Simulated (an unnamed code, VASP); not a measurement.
# InAs in two plane-wave programs, part 2 of 2

One calculation is typed for both programs; each brings its own data sets. How far apart do they land? The cell is taken from a series of runs on this material, whose earlier steps may have relaxed, scaled, displaced or heated it; both programs get it as it stands.

VASP 6.6.1 and the unnamed code.

So far: Starting point; VASP: G0W0 gap, r2SCAN.

## (3) the unnamed code: G0W0 gap, r2SCAN

Level of this step: the unnamed code beside VASP: G0W0 on Kohn-Sham DFT, plane waves, r2SCAN (unnamed code).

The unnamed code runs on its PAW soft_1 files.

The same cell, functional and mesh now go to the unnamed code, which takes its cutoff from its data sets.

The input, input.yaml:

```yaml
crystal:
  lattice:
    - [0.0, 3.018, 3.018]
    - [3.018, 0.0, 3.018]
    - [3.018, 3.018, 0.0]
  atoms:
    - { symbol: In, position: [0.0, 0.0, 0.0] }
    - { symbol: As, position: [0.25, 0.25, 0.25] }
kpoints:
  mp_grid: { grid: [4, 4, 4] }
hamiltonian:
  xc: r2scan
  pseudopotentials: { kind: paw, paw: { folder: soft_1 } }
scf:
  occupations: { method: fixed }
gw:
  n_empty_bands: 648
  ecut_chi: 100
  qp_bands: [v2, c2]
  qp_kpoints: band_edges
  screening: { model: contour_deformation }
```

Started as:

```sh
> dft run input.yaml --threads 3 --pin off --max-ram 92160MiB --backend cuda --events-out ev --progress --plain --runs-dir out --devices 1 --max-vram 13GiB
```

Numbers of over 12 decimals in the logs are rounded to 6 here.

Log:

```text
GPUs: using 1 of 1 available (devices: 1).
Engine: dft, x86_64-unknown-linux-gnu
Pseudopotentials: kind: paw
Pseudopotential: In, paw, valence charge 13, recommended cutoff 500 eV (meta_gga), soft_1/In.paw
Pseudopotential: As, paw, valence charge 15, recommended cutoff 500 eV (meta_gga), soft_1/As.paw
Functional definition: r2SCAN
  parameter k0 = 0.174
  parameter k1 = 0.065
  parameter a1 = 4.9479
  exchange = r2scan_x(k0 = k0, k1 = k1, a1 = a1)
  correlation = r2scan_c
device memory: the entry about to start is reckoned to put 1.4 GiB on a device that reports 55.7 GiB free (of which the cap on the GPU budget leaves the run 13.0 GiB)
GPU FFT provider: cuFFT
GPU libraries: cuBLAS 13.8.2, cuFFT 12.4.0, cuSOLVER 12.3.4
Crystal: 2 atoms, lattice volume = 54.978 Å³
Basis set: ecut = 500 eV, 1411 PW (Γ), exchange–correlation on 128×128×128 points (64 copies of the dense FFT grid, shifted against one another)
Bands: 18, of which v1, the nominal top of the filled ones, is band 14 counted from 1 (13 counted from 0)
Symmetry: 24 space group operations
Space group: F-43m (ITA 216), of the structure as read, at distance tolerance 3.8e-5 Å
k-points: 8 of 64 (time reversal used)
Non-local potential: In, projectors of the file, l = 0: 2, l = 1: 2, l = 2: 2, l = 3: 1
Non-local potential: As, projectors of the file, l = 0: 2, l = 1: 2, l = 2: 3, l = 3: 1
PAW form: soft (Blöchl's): semilocal exchange-correlation on the pseudo side does not see the compensation charge
PAW frozen core: In, regenerated for the run's functional (the file was generated under x = pbe(κ = 0.804, μ = 0.219515), c = pbe(β = 0.066725))
PAW frozen core: As, regenerated for the run's functional (the file was generated under x = pbe(κ = 0.804, μ = 0.219515), c = pbe(β = 0.066725))
PAW one-centre angular grid: In, 590 points (default); XC on 160 Gauss nodes
PAW one-centre angular grid: As, 590 points (default); XC on 160 Gauss nodes
Initial density: superposition of atomic densities (chi_scale 0.1, normalization cell, long waves kept (reshape's long-wave potential 0.00 eV rms))
Initial wavefunctions: pseudopotential atomic-orbital guess
GPU buffer pool allocated for 32768 grid points (all kernels)
GPU transforms: local potential: pruned to the plane-wave sphere, on 30×32×32; band sums: pruned to the plane-wave sphere, on 32×32×32
Functional: x = r2scan, c = r2scan; τ floored in thin density (d = 2e-4 eV/Å³)
iter 1 solved again at ethr=1.93e-3 eV; its pass at ethr=3.10e-3 eV (dr2=5.40e-1 eV) is discarded
SCF iter   1: F=—  HF=-10477.102046 eV  |F-HF|=—  |Δ(HF+E_count)|=         —  Δρ=3.41e-2  dr2=5.41e-1  dr2_τ=1.33e-2  ethr=1.93e-3  ⟨swp⟩=1.0  Hψ=865  notcnv=0  defer=1
preconditioner: auto → none  [insulator: Δε(μ)=0.209 eV  Ē_g=15.547 eV  n_scr=14 (ndim 8)  ℏωp=21.2 eV  f_vac=0.007  ε∞_Penn≈2.9]
SCF iter   2: F=—  HF=-10477.099782 eV  |F-HF|=—  |Δ(HF+E_count)|=   2.26e-3  Δρ=1.60e-2  dr2=9.51e-2  dr2_τ=1.24e-3  ethr=1.93e-3  ⟨swp⟩=2.2  Hψ=188  notcnv=0  defer=12
SCF iter   3: F=—  HF=-10477.110776 eV  |F-HF|=—  |Δ(HF+E_count)|=   1.10e-2  Δρ=2.85e-3  dr2=7.13e-3  dr2_τ=1.83e-4  ethr=3.40e-4  ⟨swp⟩=2.2  Hψ=288  notcnv=0  defer=10
SCF iter   4: F=—  HF=-10477.107523 eV  |F-HF|=—  |Δ(HF+E_count)|=   3.25e-3  Δρ=8.68e-4  dr2=2.38e-4  dr2_τ=7.40e-6  ethr=2.55e-5  ⟨swp⟩=3.0  Hψ=293  notcnv=0  defer=12
SCF iter   5: F=—  HF=-10477.107568 eV  |F-HF|=—  |Δ(HF+E_count)|=   4.57e-5  Δρ=2.41e-4  dr2=1.09e-5  dr2_τ=4.27e-7  ethr=8.50e-7  ⟨swp⟩=2.0  Hψ=229  notcnv=0  defer=12
SCF iter   6: F=—  HF=-10477.107575 eV  |F-HF|=—  |Δ(HF+E_count)|=   6.87e-6  Δρ=7.36e-5  dr2=1.26e-6  dr2_τ=3.78e-8  ethr=3.91e-8  ⟨swp⟩=2.0  Hψ=253  notcnv=0  defer=2
SCF iter   7: F=-10477.107576 eV  HF=-10477.107576 eV  |F-HF|=5.66e-9  |Δ(HF+E_count)|=   4.50e-7  Δρ=3.68e-6  dr2=9.77e-9  dr2_τ=1.65e-10  ethr=3.57e-10  ⟨swp⟩=3.8  Hψ=596  notcnv=0
SCF 1 converged in 7 iterations: F = -10477.107576 eV  dr2 = 9.77e-9
  greatest PAW one-centre occupation: 0.999 electrons in one spin orbital (limit 2), on the As atom at site 1 (counted from 0), in its partial waves of l = 2
device memory: the entry about to start is reckoned to put 2.1 GiB on a device that reports 55.6 GiB free (of which the cap on the GPU budget leaves the run 13.0 GiB)
NSCF: frozen V_eff on 8 k-points
the band table was solved once the SCF had ended and its energy, with any forces and stress, was formed, with the checks that follow a solve (787 applications of the Hamiltonian). They found nothing against the state; the energy, forces and stress were not computed again (output.eigenvalues in the input reference)
device memory: the entry about to start is reckoned to put 3.8 GiB on a device that reports 55.7 GiB free (of which the cap on the GPU budget leaves the run 13.0 GiB)
NSCF: frozen V_eff on 8 k-points
G₀W₀ screening: q 1/8
[... further progress lines ...]
device memory: the entry about to start is reckoned to put 0.4 GiB on a device that reports 55.3 GiB free (of which the cap on the GPU budget leaves the run 13.0 GiB)
NSCF: frozen V_eff on 1 k-points
SCF converged after 7 iterations
Free energy (F): -10477.107576 eV
Harris-Foulkes:  -10477.107576 eV  (|F-HF|=5.66e-9)
Internal energy: -10477.107576 eV  (E = F + TS)
E sigma→0 (E₀):  -10477.107576 eV
Fermi energy:    7.557064 eV
--- Per-component energies (eV) ---
  E_band       = -332.387901
  E_kinetic    = 317.405773
  E_local      = -3473.797385  (includes V_loc(G=0)·N_el)
  E_nonlocal   = -65.566012
  E_hartree    = 1732.281076
  E_xc         = -197.779900
  E_vxc        = -173.059860  (∫ρ·V_xc dr)
  E_paw        = -6261.359808  (= ΣΔE_a)
  E_vpaw       = -412.534622  (= ΣTr[D̂ρ^β])
  E_aug_tail   = -0.000058  (compensation charges beyond the density's cutoff)
  E_vtau       = 10.606481  (kinetic-family band-sum trace: ∫τ·v_τ [+ j·A + Jᵃ·Aᵃ] dr)
  E_ewald      = -2527.799418
  E_core_change = -0.491845  (= ΣΔE_core)
  E_smearing   = -0.000000  (= −TS)
  E_closure    = -0.000000  (closes the sum)
  Σ components = -10477.107576   (vs F -10477.107576, Δ=0.00e0)
--- Band table (eV; the first three rows and the last of 8) ---
  k-point 0: bands = [... 10 lower, -4.7703, 7.5571, 7.5571, 7.5571, 7.8228, 11.8155, 11.8155, 11.8155]
  k-point 1: bands = [... 10 lower, -4.1294, 3.8322, 6.9663, 6.9663, 9.1739, 12.5524, 12.5524, 13.1542]
  k-point 2: bands = [... 10 lower, -3.2090, 1.6370, 6.5300, 6.5300, 8.8763, 12.5889, 12.5889, 14.8279]
  k-point 7: bands = [... 10 lower, -2.5791, 1.7381, 4.4916, 4.5876, 12.1300, 12.1723, 13.0504, 14.0500]
--- G₀W₀: contour deformation, 9 samples at zero and on the imaginary axis and 2 off it, 64 q-points, 648 empty bands' worth ---
  eigenvalues of the whole cell's RPA ε∞ on this k-mesh (on a slab, of 1 + 4πα/V) = 607.9395, 607.9395, 607.9395; static W/v taken at q = 0 is 0.001645
  bands read: the sum over 662 bands ends inside a degenerate multiplet in 1 slot, whose members it reads at an even weight; the widest, k=0: bands 662 to 664 (counted from 1) at 1/3 each
  gw.qp_kpoints: band_edges: 5 of 8 stored k-points solved, in 1 pass; an edge of the gap read off the rows below is read off those points alone
    valence top: of the k-points left out ik 5 came nearest to being solved in a further pass, in band 14 (counted from 1, as in the quasiparticle table): it holds the edge there only if its correction is more favourable than any solved in that band by at least 1.082 eV; those differ by 0.083 eV
    conduction bottom: of the k-points left out ik 4 came nearest to being solved in a further pass, in band 15 (counted from 1, as in the quasiparticle table): it holds the edge there only if its correction is more favourable than any solved in that band by at least 2.127 eV; those differ by 0.190 eV
    ik  band        ε_KS         Σx   Σc(E_QP)       V_xc       Z   E_QP_lin       E_QP  E_QP is
     0    13      7.5571   -16.8734     1.2406   -15.3760  0.7590     7.2983     7.3003  root
     0    14      7.5571   -16.8734     1.2406   -15.3760  0.7590     7.2983     7.3003  root
     0    15      7.8228   -10.6532    -3.8968   -14.5023  0.7756     7.7751     7.7751  root
     0    16     11.8155    -7.3250    -4.3129   -11.5413  0.7605    11.7192    11.7189  root
     1    13      6.9663   -16.3700     1.3759   -14.7087  0.7555     6.6785     6.6810  root
     1    14      6.9663   -16.3700     1.3759   -14.7087  0.7555     6.6785     6.6810  root
     1    15      9.1739    -9.2138    -3.9779   -13.1335  0.7727     9.1157     9.1156  root
     1    16     12.5524    -7.3626    -4.4918   -11.7590  0.7560    12.4573    12.4570  root
     2    13      6.5300   -16.1849     1.5377   -14.3428  0.7515     6.2225     6.2255  root
     2    14      6.5300   -16.1849     1.5377   -14.3428  0.7515     6.2225     6.2255  root
     2    15      8.8763    -9.0529    -3.9404   -12.9168  0.7759     8.8000     8.7998  root
     2    16     12.5889    -6.9000    -4.4505   -11.2252  0.7529    12.4641    12.4636  root
     3    13      6.0778   -15.7324     1.6194   -13.7947  0.7464     5.7560     5.7595  root
     3    14      6.0778   -15.7324     1.6194   -13.7947  0.7464     5.7560     5.7595  root
     3    15     10.1100    -6.9954    -3.9874   -10.8256  0.7754     9.9535     9.9529  root
     3    16     10.6992    -8.8963    -4.1858   -13.0300  0.7623    10.6472    10.6471  root
     6    13      5.1384   -15.4171     1.9900   -13.0879  0.7333     4.7944     4.7991  root
     6    14      5.1384   -15.4171     1.9900   -13.0879  0.7333     4.7944     4.7991  root
     6    15      9.3504    -6.3392    -3.7672    -9.8686  0.7819     9.1141     9.1126  root
     6    16      9.8953    -7.8771    -3.9717   -11.7409  0.7740     9.7877     9.7873  root
```

Run time: 17 s. Hardware: 1 × NVIDIA H100 80GB HBM3 (shared by up to 6 runs) with 3 threads of AMD EPYC 7R13 (Zen 3), shared host; peak memory 1.6 GiB.

## (4) Comparison

Known differences besides the potentials themselves: VASP keeps PBE cores, the unnamed code makes them for the functional; fixed occupations in the unnamed code, narrow Gaussian smearing in VASP; the data sets hold 28 valence electrons in the unnamed code (on its PAW soft_1 files) and 18 in VASP; the cutoff is 500 eV in the unnamed code and 300 eV in VASP; the unnamed code integrates over frequency by contour deformation, VASP on a grid of NOMEGA points; the unnamed code's G0W0 levels solve the quasiparticle equation, VASP's are linearised. Total energies have different zeros and are not compared.

Both answers:

| quantity | unnamed code | VASP | difference |
| --- | --- | --- | --- |
| G0W0 gap on the mesh (eV) | 0.47 | 0.47 | +0.01 |
| Kohn-Sham gap under it (eV) | 0.27 | 0.24 | +0.03 |

VASP's log warns that its frequency grid doesn't suit quasiparticle energies on this mesh.

## (5) Summary of results

```json
{
  "difference in G0W0 gap on the mesh (G0W0 gap, r2SCAN)": "0.0070 eV"
}
```

What this shows: The difference in G0W0 gap on the mesh is 0.0070 eV (G0W0 gap, r2SCAN). The data sets hold unlike numbers of valence electrons (28 in the unnamed code and 18 in VASP), so part of the differences comes from the potentials. Such differences can come from data sets, numerical settings and the points named under the comparisons, not from the functional's error against experiment.

## Following up the warning on the frequency grid

The run discussed here is from an earlier part, so its input isn't shown above.

Before these numbers are used, one warning in the log of VASP's G0W0 run needs an answer:

```text
 -----------------------------------------------------------------------------
|                                                                             |
|           W    W    AA    RRRRR   N    N  II  N    N   GGGG   !!!           |
|           W    W   A  A   R    R  NN   N  II  NN   N  G    G  !!!           |
|           W    W  A    A  R    R  N N  N  II  N N  N  G       !!!           |
|           W WW W  AAAAAA  RRRRR   N  N N  II  N  N N  G  GGG   !            |
|           WW  WW  A    A  R   R   N   NN  II  N   NN  G    G                |
|           W    W  A    A  R    R  N    N  II  N    N   GGGG   !!!           |
|                                                                             |
|     Automatic setting of frequency mesh for GW failed. Frequency mesh       |
|     properly not suitable for determining QP energies. Consider             |
|     increasing number of kpoints.                                           |
|                                                                             |
 -----------------------------------------------------------------------------
```

NOMEGA = 64 has to cover frequencies up to 350 eV, and near 10 eV its points are 0.54 eV apart. Its first step, 0.20 eV, is too large beside a starting gap of 0.24 eV. The warning suggests more k points, but the grid itself can be refined on the same mesh. A coarse grid also brings a wide broadening, because the default CSHIFT goes as OMEGAMAX/NOMEGA, and that shifts the quasiparticle levels.

The cure is more frequencies, with the end of the grid's dense part (OMEGAMAX) set by hand. CSHIFT is fixed as well, or the broadening would change with every grid. After a fresh ground state and empty bands, the GW step runs with these changes:

```diff
-NOMEGA = 64
+NOMEGA = 384
+MAXMEM = 1400
+OMEGAMAX = 30
+CSHIFT = 0.2
```

MAXMEM only caps each rank's memory. Started by `mpirun -np 8 vasp_std`, it gives these band edges in OUTCAR:

```text
 k-point   1 :       0.0000    0.0000    0.0000
  band No.  KS-energies  QP-energies   sigma(KS)   V_xc(KS)     V^pw_x(r,r')   Z            occupation Imag(sigma)
    ...
      9       3.3537       3.1952     -12.0885     -11.8798     -13.3675       0.7590       2.0000       0.0323
     10       3.5941       3.6667     -10.4470     -10.5410      -6.7396       0.7725       0.0000      -0.0379
```

One finer run alone wouldn't show convergence, so it is part of a series:

| run | NOMEGA | OMEGAMAX (eV) | CSHIFT (eV) | spacing near 10 eV (eV) | grid warning | gap (eV) |
| --- | --- | --- | --- | --- | --- | --- |
| first run | 64 | default | default | 0.54 | yes | 0.468 |
| the same again | 64 | default | default | 0.54 | yes | 0.468 |
| test | 192 | 30 | 0.4 | 0.12 | yes | 0.494 |
| test | 192 | 30 | 0.2 | 0.12 | yes | 0.473 |
| rerun | 384 | 30 | 0.2 | 0.09 | no | 0.472 |

Doubling the grid from 192 to 384 points moves the gap by 2 meV, and the warning is gone. Halving the broadening from 0.4 to 0.2 eV moves it by 21 meV. That leaves about 0.02 eV of doubt from the frequency integration. Differences are taken before rounding. The first run was on 8 MPI ranks of AMD EPYC 7R43 (Zen 3), shared host. The new runs used another build of VASP 6.6.1, on 8 MPI ranks of AMD EPYC (Zen 3) in a virtual machine, shared host.

The gap goes from 0.468 to 0.472 eV. So the coarse grid happened to matter little here, which only the rerun could show. Convergence in the bands, the response cutoff and the k mesh is a separate matter, which this test doesn't settle.

Beside the unnamed code, whose run is unchanged:

| quantity (eV) | unnamed code | VASP, first | VASP, rerun | difference, first | difference, rerun |
| --- | --- | --- | --- | --- | --- |
| G0W0 gap | 0.47 | 0.47 | 0.47 | +0.01 | 0.00 |

The two programs' G0W0 gaps were 0.01 eV apart, and now agree to 0.01 eV. Mending VASP's frequency grid hardly changes that.

[Lines on the potential files, build, host, timing and source positions are cut from VASP's logs without a mark.]

[Logs are printed without paths, hosts, clocks, repeated set-up lines and the standing remarks that a program may print on its own settings, such as how far it seeks lower states.]

[Hosts, paths, dates, database ids (printed as entryN), source tags and the programs' standing remarks are cut or masked in the printed files.]
